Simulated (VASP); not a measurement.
# NaHF2 (R-3m) in VASP: further runs

The runs below take NaHF2 through single point, relaxation of cell and atoms, with LDA.

Everything below comes from runs of VASP 6.6.1. Logs are shortened: lines on timing, memory, paths and dates and some standing lists are left out, and cuts for length are marked.

## (1) The cell of the first run

The structure is trigonal, space group R-3m (No. 166). Conventional cell: a = 3.346 Å, b = 3.346 Å, c = 13.565 Å, α = 90.00°, β = 90.00°, γ = 120.00°. Within 3.0 Å of Na (site symmetry -3m) lie 6 F at 2.24 Å and 6 H at 2.97 Å. H (site symmetry -3m) has 2 F at 1.14 Å within 1.5 Å. Within 1.5 Å of F (site symmetry 3m) lie 1 H at 1.14 Å.

## (2) Single point, LDA

The input, INCAR:

```
SYSTEM = NaHF2
PREC = Accurate
ENCUT = 520
EDIFF = 1E-6
ISMEAR = 0
SIGMA = 0.02
LREAL = .FALSE.
LASPH = .TRUE.
NELM = 100
ALGO = Normal
ISIF = 2
LWAVE = .FALSE.
LCHARG = .FALSE.
NBANDS = 19
```

The input, KPOINTS:

```
Automatic mesh
0
G
  9 9 9
  0 0 0
```

The input, POSCAR:

```
NaHF2
1.0
    1.6730458035      0.9659334450      4.5215772317
   -1.6730458035      0.9659334450      4.5215772317
    0.0000000000     -1.9318668900      4.5215772317
Na H F
1 1 2
Direct
    0.0000000000      0.0000000000      0.0000000000
    0.5000000000      0.5000000000      0.5000000000
    0.4162008773      0.4162008773      0.4162008773
    0.5837991227      0.5837991227      0.5837991227
```

Potentials or basis: VASP PAW LDA potentials, release 64 (Na_pv, H, F).

On the command line:

```bash
$ cat potpaw_LDA.64/Na_pv/POTCAR potpaw_LDA.64/H/POTCAR potpaw_LDA.64/F/POTCAR > POTCAR
$ mpirun -np 1 vasp_std > vasp.out
```

OUTCAR:

```text
SYSTEM = NaHF2
   PREC = Accurate
   ENCUT = 520
   EDIFF = 1E-6
   ISMEAR = 0
   LREAL = .FALSE.
   LASPH = .TRUE.
   NELM = 100
   ISIF = 2

 ion  position               nearest neighbor table
   1  0.000  0.000  0.000-   4 2.24   3 2.24   4 2.24   4 2.24   3 2.24   3 2.24
   2  0.500  0.500  0.500-   3 1.14   4 1.14
   3  0.416  0.416  0.416-   2 1.14   1 2.24   1 2.24   1 2.24
   4  0.584  0.584  0.584-   2 1.14   1 2.24   1 2.24   1 2.24

  LATTYP: Found a trigonal (rhomboedric) cell.
 ALAT       =     4.9169879340
 COS(alpha) =     0.7684486207

  Lattice vectors:

 A1 = (   1.6730458035,   0.9659334450,   4.5215772317)
 A2 = (  -1.6730458035,   0.9659334450,   4.5215772317)
 A3 = (   0.0000000000,  -1.9318668900,   4.5215772317)

Analysis of symmetry for initial positions (statically):
=====================================================================
 Subroutine PRICEL returns:
 Original cell was already a primitive cell.

 Routine SETGRP: Setting up the symmetry group for a
 trigonal (rhombohedral) supercell.

 Subroutine GETGRP returns: Found 12 space group operations
 (whereof 12 operations were pure point group operations)
 out of a pool of 12 trial point group operations.

The static configuration has the point symmetry D_3d.

Analysis of symmetry for dynamics (positions and initial velocities):
=====================================================================
 Subroutine PRICEL returns:
 Original cell was already a primitive cell.

 Routine SETGRP: Setting up the symmetry group for a
 trigonal (rhombohedral) supercell.

 Subroutine GETGRP returns: Found 12 space group operations
 (whereof 12 operations were pure point group operations)
 out of a pool of 12 trial point group operations.

The dynamic configuration has the point symmetry D_3d.

 Subroutine INISYM returns: Found 12 space group operations
 (whereof 12 operations are pure point group operations),
 and found     1 'primitive' translations

----------------------------------------------------------------------------------------

                                     Primitive cell

  volume of cell :      43.8426

  direct lattice vectors                    reciprocal lattice vectors
     1.673045803  0.965933445  4.521577232     0.298856133  0.172544669  0.073720588
    -1.673045803  0.965933445  4.521577232    -0.298856133  0.172544669  0.073720588
     0.000000000 -1.931866890  4.521577232     0.000000000 -0.345089338  0.073720588

  length of vectors
     4.916987934  4.916987934  4.916987934     0.352875866  0.352875866  0.352875866

  position of ions in fractional coordinates (direct lattice)
     0.000000000  0.000000000  0.000000000
     0.500000000  0.500000000  0.500000000
     0.416200877  0.416200877  0.416200877
     0.583799123  0.583799123  0.583799123

  ion indices of the primitive-cell ions
   primitive index   ion index
                 1           1
                 2           2
                 3           3
                 4           4

----------------------------------------------------------------------------------------

 KPOINTS: Automatic mesh

Automatic generation of k-mesh.
 Grid dimensions read from file:
 generate k-points for:    9    9    9

 Generating k-lattice:

  Cartesian coordinates                     Fractional coordinates (reciprocal lattice)
     0.033206237  0.019171630  0.008191176     0.111111111 -0.000000000  0.000000000
    -0.033206237  0.019171630  0.008191176    -0.000000000  0.111111111  0.000000000
     0.000000000 -0.038343260  0.008191176     0.000000000  0.000000000  0.111111111

  Length of vectors
     0.039208430  0.039208430  0.039208430

  Shift w.r.t. Gamma in fractional coordinates (k-lattice)
     0.000000000  0.000000000  0.000000000

 Subroutine IBZKPT returns following result:
 ===========================================

 Found     85 irreducible k-points:

 Following reciprocal coordinates:
            Coordinates               Weight
  0.000000  0.000000  0.000000      1.000000
  0.111111 -0.000000  0.000000      6.000000
  0.222222 -0.000000  0.000000      6.000000
  0.333333  0.000000  0.000000      6.000000
  0.444444 -0.000000  0.000000      6.000000
  0.111111  0.111111  0.000000      6.000000
[... 16 lines left out ...]
 -0.333333  0.333333  0.000000      6.000000
  0.444444  0.444444  0.000000      6.000000
 [... further k-points ...]
   k-points           NKPTS =     85   k-points in BZ     NKDIM =     85   number of bands    NBANDS=     19
   number of dos      NEDOS =    301   number of ions     NIONS =      4
   total plane-waves  NPLWV =  64000
   dimension x,y,z NGX =    40 NGY =   40 NGZ =   40
   dimension x,y,z NGXF=    80 NGYF=   80 NGZF=   80
   ions per type =               1   1   2
   NGX,Y,Z   is equivalent  to a cutoff of  13.52, 13.52, 13.52 a.u.
   NGXF,Y,Z  is equivalent  to a cutoff of  27.05, 27.05, 27.05 a.u.
 SYSTEM =  NaHF2
   PREC   = accura    normal or accurate (medium, high low for compatibility)
   ISTART =      0    job   : 0-new  1-cont  2-samecut
   ICHARG =      2    charge: 1-file 2-atom 10-const
   ISPIN  =      1    spin polarized calculation?
   LNONCOLLINEAR =      F non collinear calculations
   LSORBIT =      F    spin-orbit coupling
   LASPH  =      T    aspherical Exc in radial PAW
   ENCUT  =  520.0 eV  38.22 Ry    6.18 a.u.   9.14  9.14  9.14*2*pi/ulx,y,z
   NELM   =    100;   NELMIN=  2; NELMDL= -5     # of ELM steps
   EDIFF  = 0.1E-05   stopping-criterion for ELM
   LREAL  =      F    real-space projection
   EDIFFG = 0.1E-04   stopping-criterion for IOM
   NSW    =      0    number of steps for IOM
   IBRION =     -1    ionic relax: 0-MD 1-quasi-New 2-CG
   NFREE  =      0    steps in history (QN), initial steepest desc. (CG)
   ISIF   =      2    stress and relaxation
   ISYM   =      2    0-nonsym 1-usesym 2-fastsym
   POTIM  = 0.5000    time-step for ionic-motion
   TEBEG  =    0.0;   TEEND  =   0.0 temperature during run
   PSTRESS=    0.0 pullay stress
   NELECT =      22.0000    total number of electrons
   NUPDOWN=      -1.0000    fix difference up-down
   EMIN   =  10.00;   EMAX   =-10.00  energy-range for DOS
   EFERMI =   0.00;   METHOD = LEGACY
   ISMEAR =     0;   SIGMA  =   0.02  broadening in eV -4-tet -1-fermi 0-gaus
   EFERMI_NEDOS =   21; number of points for ismear=-14 and -15
   IALGO  =     38    algorithm
   IMIX   =      4    mixing-type and parameters
     AMIX     =   0.40;   BMIX     =  1.00
     AMIX_MAG =   1.60;   BMIX_MAG =  1.00
  volume/ion in A,a.u.               =      10.96        73.97
  Fermi-wavevector in a.u.,A,eV,Ry     =   1.300919  2.458381 23.026373  1.692391
  Thomas-Fermi vector in A             =   2.432087
   LORBIT       =      0    0 simple, 1 ext, 2 COOP (PROOUT), +10 PAW based schemes
   GGA     = CA    functional components
   LHFCALC =     F    Hartree Fock is set to
   AEXX    =    0.0000 exact exchange contribution
   IVDW    =     0    specifies the selected vdW correction
   LEPSILON=     F    determine dielectric tensor
   LRPA    =     F    only Hartree local field effects (RPA)
 non-spin polarized calculation
 Gauss-broadening in eV      SIGMA  =   0.02
  energy-cutoff  :      520.00
  volume of cell :       43.84
 maximum number of plane-waves:      1199
 NGX is ok and might be reduce to    40
   NGX = 19   NGY = 19   NGZ = 19

 number of electron      21.9999996 magnetization

 Free energy of the ion-electron system (eV)
  ---------------------------------------------------
  ext. energy  EPLUGINS =         0.00000000
  ---------------------------------------------------
  free energy    TOTEN  =       -18.77713052 eV

  energy without entropy =      -18.77713052  energy(sigma->0) =      -18.77713052

 E-fermi :  -3.8096     XC(G=0):  -9.2378

 val. band max:       -3.9117938579   @ k =   0.4444   0.4444   0.4444
 cond. band min:       2.9586951825   @ k =   0.0000   0.0000   0.0000
 fundamental gap:      6.8704890404
 Fermi energy:        -3.8096399208

 k-point     1 :       0.0000    0.0000    0.0000
  band No.  band energies     occupation
      1     -24.1709      2.00000
      2     -23.0872      2.00000
      3     -21.9037      2.00000
      4     -21.9037      2.00000
      5     -21.5884      2.00000
      6      -9.0275      2.00000
[... 11 lines left out ...]
     18      17.9155      0.00000
     19      17.9155      0.00000

 k-point     2 :       0.1111   -0.0000    0.0000
  band No.  band energies     occupation
      1     -24.1748      2.00000
      2     -23.0568      2.00000
      3     -21.9070      2.00000
      4     -21.8915      2.00000
      5     -21.6200      2.00000
      6      -8.9755      2.00000
[... 11 lines left out ...]
     18      16.8967      0.00000
     19      17.6320      0.00000

 k-point     3 :       0.2222   -0.0000    0.0000
  band No.  band energies     occupation
      1     -24.1839      2.00000
      2     -22.9727      2.00000
      3     -21.9153      2.00000
      4     -21.8640      2.00000
      5     -21.7036      2.00000
      6      -8.8402      2.00000
[... 11 lines left out ...]
     18      15.7729      0.00000
     19      17.1780      0.00000

 k-point     4 :       0.3333    0.0000    0.0000
  band No.  band energies     occupation
      1     -24.1938      2.00000
      2     -22.8600      2.00000
      3     -21.9248      2.00000
      4     -21.8726      2.00000
      5     -21.7763      2.00000
      6      -8.6796      2.00000
[... 407 lines left out ...]
     18      16.3796      0.00000
     19      17.1355      0.00000

 k-point    23 :      -0.3333    0.3333    0.0000
  band No.  band energies     occupation
      1     -24.0794      2.00000
      2     -23.0346      2.00000
      3     -21.9517      2.00000
      4     -21.8559      2.00000
      5     -21.6886      2.00000
      6      -8.4653      2.00000
[... 11 lines left out ...]
     18      16.0870      0.00000
     19      17.0326      0.00000

 k-point    24 :       0.4444    0.4444    0.0000
  band No.  band energies     occupation
      1     -23.9843      2.00000
      2     -23.2163      2.00000
      3     -21.9553      2.00000
      4     -21.9313      2.00000
      5     -21.5321      2.00000
      6      -8.4432      2.00000
[... 11 lines left out ...]
     18      16.2076      0.00000
     19      16.8389      0.00000

 [... further k-points ...]
[... 5 lines left out ...]
  --------------------------------------------------------------------------------------
  -------------------------------------------------------------------------------------
  Total       -0.0760048     -0.0760048      0.1950024     -0.0000000     -0.0000000      0.0000000
  in kB       -2.7775100     -2.7775100      7.1261375     -0.0000000     -0.0000000      0.0000000
  external PRESSURE =       0.5237058 kB  Pullay stress =       0.0000000 kB

 VOLUME and BASIS-vectors are now :
 -----------------------------------------------------------------------------
  energy-cutoff  :      520.00
  volume of cell :       43.84
      direct lattice vectors                 reciprocal lattice vectors
     1.673045803  0.965933445  4.521577232     0.298856133  0.172544669  0.073720588
    -1.673045803  0.965933445  4.521577232    -0.298856133  0.172544669  0.073720588
     0.000000000 -1.931866890  4.521577232     0.000000000 -0.345089338  0.073720588

 POSITION                                       TOTAL-FORCE (eV/Angst)
 -----------------------------------------------------------------------------------
      0.00000      0.00000      0.00000         0.000000      0.000000     -0.000000
      0.00000      0.00000      6.78237        -0.000000      0.000000     -0.000000
      0.00000      0.00000      5.64565         0.000000     -0.000000     -0.095367
      0.00000      0.00000      7.91908         0.000000      0.000000      0.095367
 -----------------------------------------------------------------------------------
    total drift:                               -0.000000     -0.000000      0.000000

  FREE ENERGIE OF THE ION-ELECTRON SYSTEM (eV)
  ---------------------------------------------------
  free  energy   TOTEN  =       -18.7771305169 eV

  energy  without entropy=      -18.7771305169  energy(sigma->0) =      -18.77713052
```

Wall time 1.9 min (1 thread of Intel Xeon Platinum 8259CL at 2.50GHz (Skylake/Cascade Lake), shared host); peak memory 0.22 GiB.

What came out:

| Quantity | Value |
| --- | --- |
| Free energy | -18.7771 eV |
| Pressure | 0.1 GPa |
| Largest force | 0.095 eV/Å |
| Band gap on the k mesh | 6.87 eV, indirect (least direct gap 7.07 eV) |

Forces on the atoms (eV/Å):
```
Na   0.000  0.000  0.000
H    0.000  0.000  0.000
F    0.000  0.000 -0.095
F    0.000  0.000  0.095
```

Stress tensor (GPa, compression positive):
```
-0.28  0.00  0.00
 0.00 -0.28  0.00
 0.00  0.00  0.71
```

Levels at points of the mesh, in eV from the valence-band top:
| k point | band 7 | band 8 | band 9 | band 10 | band 11 | band 12 | band 13 | band 14 | band 15 | band 16 |
| --- | --- | --- | --- | --- | --- | --- | --- | --- | --- | --- |
| (0.00, 0.00, 0.00) | -0.49 | -0.49 | -0.28 | -0.28 | -0.20 | 6.87 | 13.26 | 14.61 | 17.65 | 19.43 |

[end of part 1 of 2]
